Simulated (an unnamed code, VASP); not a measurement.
# SiTe2 in two plane-wave programs, part 2 of 2

One calculation is typed for both programs; each brings its own data sets. How far apart do they land? The cell is taken from a series of runs on this material, whose earlier steps may have relaxed, scaled, displaced or heated it; both programs get it as it stands.

VASP 6.6.1 and the unnamed code.

So far: The starting structure; VASP: zone-centre phonons, PBE.

### Step 3. The unnamed code: zone-centre phonons, PBE

Level of this step: the unnamed code beside VASP: Kohn-Sham DFT, plane waves, PBE (unnamed code).

The unnamed code runs on its PAW soft_1 files.

The same cell, functional, mesh and smearing now go to the unnamed code, which takes its cutoff from its data sets.

Input file input.yaml:

```yaml
crystal:
  lattice:
    - [3.57804124, 0.0, 0.0]
    - [-1.78902062, 3.2536083401, 0.0]
    - [0.0, 0.0, 31.0]
  atoms:
    - { symbol: Si, position: [0.3390618962, 0.6781237924, 0.3225806452] }
    - { symbol: Te, position: [0.6638023852, 0.3276047703, 0.3833032386] }
    - { symbol: Te, position: [0.6638023852, 0.3276047703, 0.2618580518] }
  periodic: [true, true, false]
kpoints:
  mp_grid: { grid: [15, 15, 1] }
hamiltonian:
  xc: pbe
  pseudopotentials: { kind: paw, paw: { folder: soft_1 } }
scf:
  occupations: { method: methfessel_paxton, width: 0.2 }
output:
  eigenvalues: true
phonons:
  method: dfpt
```

Launch:

```
> dft run input.yaml --threads 4 --pin off --max-ram 16384MiB --backend cpu --events-out ev --progress --plain --runs-dir out
```

Numbers of over 12 decimals in the logs are rounded to 6 here.

What it wrote:

```text
Warning: crystal.symmetry: narrowed to the stabiliser of the run's FFT grids — unitary ops 4 → 2. A phonons.method: dfpt run fills in the rows of the dynamical matrix that it does not solve by its symmetry operations, which is exact only for operations that map its FFT grids onto themselves: filled in by any other, the frequencies could depend on the order in which like atoms are typed, or, by more than the grids' own error, on where the crystal sits among the grids' points. Excluded: 2 operations. The run can therefore solve more perturbations, solve them on more k-points, or both, and cost more. [rest of the remark cut]
Engine: dft, aarch64-unknown-linux-gnu
Pseudopotentials: kind: paw
Pseudopotential: Si, paw, valence charge 4, recommended cutoff 420 eV (normal), soft_1/Si.paw
Pseudopotential: Te, paw, valence charge 16, recommended cutoff 420 eV (normal), soft_1/Te.paw
Functional definition: PBE
  parameter kappa = 0.804
  parameter beta = 0.066725
  exchange = pbe_x(kappa = kappa, mu = beta*pi^2/3)
  correlation = pbe_c(beta = beta)
Crystal: 3 atoms, lattice volume = 360.888 Å³
Basis set: ecut = 420 eV, 7021 PW (Γ), exchange–correlation on 60×60×432 points (8 copies of the dense FFT grid, shifted against one another)
Bands: 22, of which v1, the nominal top of the filled ones, is band 18 counted from 1 (17 counted from 0)
Symmetry: 4 space group operations
k-points: 64 of 225 (irreducible under 2 space group operations, time reversal used)
Non-local potential: Si, projectors of the file, l = 0: 2, l = 1: 2, l = 2: 1
Non-local potential: Te, projectors of the file, l = 0: 2, l = 1: 2, l = 2: 2, l = 3: 1
PAW form: soft (Blöchl's): semilocal exchange-correlation on the pseudo side does not see the compensation charge
PAW one-centre angular grid: Si, 110 points (default); XC on 64 Gauss nodes
PAW one-centre angular grid: Te, 590 points (default); XC on 64 Gauss nodes
Initial density: superposition of atomic densities (neutral atoms: chi_scale 0, normalization atom)
Initial wavefunctions: pseudopotential atomic-orbital guess
Functional: x = pbe(κ = 0.804, μ = 0.219515), c = pbe(β = 0.066725)
iter 1 solved again at ethr=1.25e-3 eV; its pass at ethr=3.10e-3 eV (dr2=4.52e-1 eV) is discarded
SCF iter   1: F=—  HF=-14595.074968 eV  |F-HF|=—  |Δ(HF+E_count)|=         —  Δρ=8.22e-3  dr2=4.67e-1  ethr=1.25e-3  ⟨swp⟩=1.6  Hψ=13008  notcnv=0
preconditioner: auto → LDOS  [metal: Δε(μ)=0.008 eV  Ē_g=7.788 eV  σ=0.200 eV  W_gap=0.03  n_scr=18 (ndim 8)  ℏωp=7.8 eV  f_vac=0.733  D(μ)=2.00/eV (n_scr^D=8)  β→1.0]
SCF iter   2: F=—  HF=-14595.005883 eV  |F-HF|=—  |Δ(HF+E_count)|=   6.91e-2  S|Δr|=    0.00e0  Δρ=2.36e-3  dr2=5.08e-2  ethr=1.25e-3  ⟨swp⟩=3.3  Hψ=2761  notcnv=0
SCF iter   3: F=—  HF=-14595.004180 eV  |F-HF|=—  |Δ(HF+E_count)|=   1.70e-3  S|Δr|=    0.00e0  Δρ=1.16e-3  dr2=1.25e-2  ethr=1.41e-4  ⟨swp⟩=3.6  Hψ=3683  notcnv=0  defer=3
SCF iter   4: F=—  HF=-14595.001755 eV  |F-HF|=—  |Δ(HF+E_count)|=   2.43e-3  S|Δr|=    0.00e0  Δρ=2.54e-4  dr2=8.54e-4  ethr=3.46e-5  ⟨swp⟩=3.3  Hψ=2934  notcnv=0  defer=6
SCF iter   5: F=—  HF=-14595.001607 eV  |F-HF|=—  |Δ(HF+E_count)|=   1.48e-4  S|Δr|=    0.00e0  Δρ=4.98e-5  dr2=3.02e-5  ethr=2.37e-6  ⟨swp⟩=3.6  Hψ=2866  notcnv=0  defer=6
SCF iter   6: F=—  HF=-14595.001602 eV  |F-HF|=—  |Δ(HF+E_count)|=   4.33e-6  S|Δr|=    0.00e0  Δρ=1.09e-5  dr2=6.49e-7  ethr=8.40e-8  ⟨swp⟩=3.2  Hψ=3099  notcnv=0  defer=6
SCF iter   7: F=—  HF=-14595.001598 eV  |F-HF|=—  |Δ(HF+E_count)|=   3.83e-6  S|Δr|=    0.00e0  Δρ=2.96e-6  dr2=3.87e-8  ethr=1.80e-9  ⟨swp⟩=3.4  Hψ=3199  notcnv=0  defer=6
SCF iter   8: F=—  HF=-14595.001598 eV  |F-HF|=—  |Δ(HF+E_count)|=   5.06e-8  S|Δr|=    0.00e0  Δρ=8.06e-7  dr2=2.41e-9  ethr=1.08e-10  ⟨swp⟩=3.4  Hψ=3237  notcnv=0  defer=6
SCF iter   9: F=—  HF=-14595.001598 eV  |F-HF|=—  |Δ(HF+E_count)|=   5.78e-9  S|Δr|=    0.00e0  Δρ=3.48e-7  dr2=4.66e-10  ethr=6.70e-12  ⟨swp⟩=3.1  Hψ=3053  notcnv=0  defer=6
SCF iter  10: F=-14595.001598 eV  HF=-14595.001598 eV  |F-HF|=3.71e-10  |Δ(HF+E_count)|=   1.39e-9  S|Δr|=    0.00e0  Δρ=4.79e-8  dr2=7.24e-12  ethr=1.00e-12  ⟨swp⟩=15.1  Hψ=13746  notcnv=0
SCF 1 converged in 10 iterations: F = -14595.001598 eV  dr2 = 7.24e-12
  greatest PAW one-centre occupation: 0.998 electrons in one spin orbital (limit 2), on the Te atom at site 1 (counted from 0), in its partial waves of l = 2
DFPT response loops at Γ: preconditioner auto → none (partly filled bands, converged f_vac=0.737); β = 0.50; Broyden in place of MSR1
SCF converged after 10 iterations
Stability not checked: this state was not tested for a lower state beside it, because cold or Methfessel-Paxton smearing, or corrected tetrahedra, fill the levels in a way that the test cannot read (fill_not_monotonic; see scf.lower_state_search)
Free energy (F): -14595.001598 eV
Harris-Foulkes:  -14595.001598 eV  (|F-HF|=3.71e-10)
Internal energy: -14595.004937 eV  (E = F + TS)
E sigma→0 (E₀):  -14595.002433 eV
Entropy (-TS):   0.003339 eV (1.113 meV/atom)
Fermi energy:    -5.048952 eV
--- Per-component energies (eV) ---
  E_band       = -993.724088
  E_kinetic    = 381.331106
  E_local      = -60002.422703  (includes V_loc(G=0)·N_el)
  E_nonlocal   = 152.163398
  E_hartree    = 29756.868417
  E_xc         = -300.117360
  E_vxc        = -249.736887  (∫ρ·V_xc dr)
  E_paw        = -9850.911563  (= ΣΔE_a)
  E_vpaw       = -788.795846  (= ΣTr[D̂ρ^β])
  E_aug_tail   = 0.000219  (compensation charges beyond the density's cutoff)
  E_ewald      = 25268.083548
  E_smearing   = 0.003339  (= −TS)
  E_closure    = 0.000000  (closes the sum)
  Σ components = -14595.001598   (vs F -14595.001598, Δ=0.00e0)
--- Band table (eV; the first three rows and the last of 64) ---
  k-point 0: bands = [... 14 lower, -5.0672, -4.4701, -3.9295, -3.8168, -3.3529, -1.7981 (-1.7981°), -1.5960, -1.0216]
  k-point 1: bands = [... 14 lower, -5.7511, -4.6071, -4.2910, -3.5379, -3.4362, -1.9010 (-1.9010°), -1.4592, -0.8249]
  k-point 2: bands = [... 14 lower, -6.8553, -5.2726, -4.9326, -3.6555, -3.3106, -2.1284, -1.1585, -0.5364]
  k-point 63: bands = [... 14 lower, -8.7787, -8.4218, -6.6912, -5.7155, -4.8805, -2.7195, -1.0534, -1.0359]
  ° read free of the cell's end (the report's vacuum.weakly_bound_levels)
--- Phonons (Γ-DFPT): 9 representative perturbations + reference, on 64 of 225 k-points (Σ response iterations 34) ---
  ASR residual: 8.427e-5 → 0.000e0 eV/Å²; symmetrization residual: 7.369e-6 eV/Å²
  The last average, over the group as it would stand without the narrowing to the FFT grids, took up to 2.311e-6 eV/Å² of the zone centre's force constants
  ASR residual per site (eV/Å²): 5.40e-5 8.43e-5 8.33e-5
  Γ frequencies (cm⁻¹): 0.00 0.00 0.00 36.55 41.05 109.15 125.60 140.29 152.09
  non-analytic LO–TO correction: not included (Born effective charges unavailable; polar crystals: no LO–TO splitting at Γ)
```

The job ended after 2 min (4 threads of Arm Neoverse V2, shared host; peak memory 2 GiB).

Reading the cycles: dr2 is the Hartree energy of the density residual (eV), the measure of convergence; HF is the Harris–Foulkes estimate of the energy, which meets the free energy F at convergence.

### Step 4. Side by side

Known differences besides the potentials themselves: the unnamed code cuts the interaction across the vacuum, VASP repeats the sheet with a dipole correction (LDIPOL); the data sets hold 36 valence electrons in the unnamed code (on its PAW soft_1 files) and 16 in VASP; the cutoff is 420 eV in the unnamed code and 500 eV in VASP. Total energies have different zeros and are not compared.

Compared:

```csv
quantity,unnamed code,VASP,difference
frequency 1 of the sorted lists (cm⁻¹),0.0,-174.3,+174.3
```

That frequency is where the two lists differ most. Here are all the zone-centre modes by rising frequency (cm⁻¹; imaginary ones negative). Three are rigid translations and should lie at zero:

```csv
program,modes
unnamed code,"0.0, 0.0, 0.0, 36.5, 41.0, 109.2, 125.6, 140.3, 152.1"
VASP,"-174.3, 0.0, 0.0, 36.9, 42.4, 109.0, 141.1, 145.6, 153.2"
```

Not compared: the zone-centre modes one by one (VASP has an acoustic mode far from zero). Where the cell holds vacuum, a pressure given here is an average over it and none of the material.

### Step 5. Results

```
difference in frequency 1 of the sorted lists (zone-centre phonons, PBE) : 174 cm⁻¹
```

The difference in frequency 1 of the sorted lists is 174 cm⁻¹ (zone-centre phonons, PBE). The data sets hold unlike numbers of valence electrons (36 in the unnamed code and 16 in VASP), so part of the differences may come from the potentials. What causes the difference of the zone-centre phonons, PBE pair stays open here. Such differences can come from data sets, numerical settings and the points named under the comparisons, not from the functional's error against experiment.

### Going back: the dipole correction in a response run

The run discussed here is from an earlier part, so its input isn't shown above.

The input of VASP's phonon run of SiTe2 at PBE combines linear response (IBRION = 8) with the dipole correction (LDIPOL). VASP doesn't warn of that, but in this version the combination can spoil the modes that move atoms along the normal. The modes show it: a free slab can be moved in any direction at no cost, so three of them must be zero, yet only two lie within 10 cm⁻¹ of zero.

The rerun leaves the dipole correction out. Changes to INCAR:

```diff
-LDIPOL = .TRUE.
-IDIPOL = 3
-DIPOL = 0.5 0.5 0.323
-LVHAR = .TRUE.
-KPAR = 2
+KPAR = 8
```

KPAR shares the k points among the ranks. The runs of the test:

| run | LDIPOL |
| --- | --- |
| first run | on |
| rerun | off |
| finite displacements | on |

The modes in cm⁻¹, with imaginary ones negative and each column sorted, so that a row need not be the same vibration throughout:

| no. | first run | rerun | finite displacements | unnamed code, unchanged |
| --- | --- | --- | --- | --- |
| 1 | -174.3 | 0.0 | 0.0 | 0.0 |
| 2 | 0.0 | 0.0 | 0.0 | 0.0 |
| 3 | 0.0 | 0.0 | 0.0 | 0.0 |
| 4 | 36.9 | 36.9 | 36.5 | 36.5 |
| 5 | 42.4 | 42.3 | 41.1 | 41.0 |
| 6 | 109.0 | 109.0 | 109.0 | 109.2 |
| 7 | 141.1 | 127.9 | 128.1 | 125.6 |
| 8 | 145.6 | 141.1 | 141.2 | 140.3 |
| 9 | 153.2 | 153.2 | 153.3 | 152.1 |

Finite displacements (IBRION = 6) are an independent check, and do work with the dipole correction. Row by row, the rerun and that check differ by at most 1.3 cm⁻¹. The first run was on 2 MPI ranks of Intel Xeon 6975P-C (Granite Rapids), shared host. The new runs used another build of VASP 6.6.1, on 8 MPI ranks of AMD EPYC (Zen 4) in a virtual machine, shared host.

Row by row, the first run and the rerun differ most at no. 1 (-174.3 against 0.0 cm⁻¹) and no. 7 (141.1 against 127.9 cm⁻¹). Row by row, the rerun and the unnamed code differ by at most 2.4 cm⁻¹. The new values replace the first ones. The other numbers above are still those of the first settings.

[Lines on the potential files, build, host, timing and source positions are cut from VASP's logs without a mark.]

[Logs are printed without paths, hosts, clocks, repeated set-up lines and the standing remarks that a program may print on its own settings, such as how far it seeks lower states.]

[Hosts, paths, dates, database ids (printed as entryN), source tags and the programs' standing remarks are cut or masked in the printed files.]

[VASP runs that did not converge can be left out without a line of their own.]
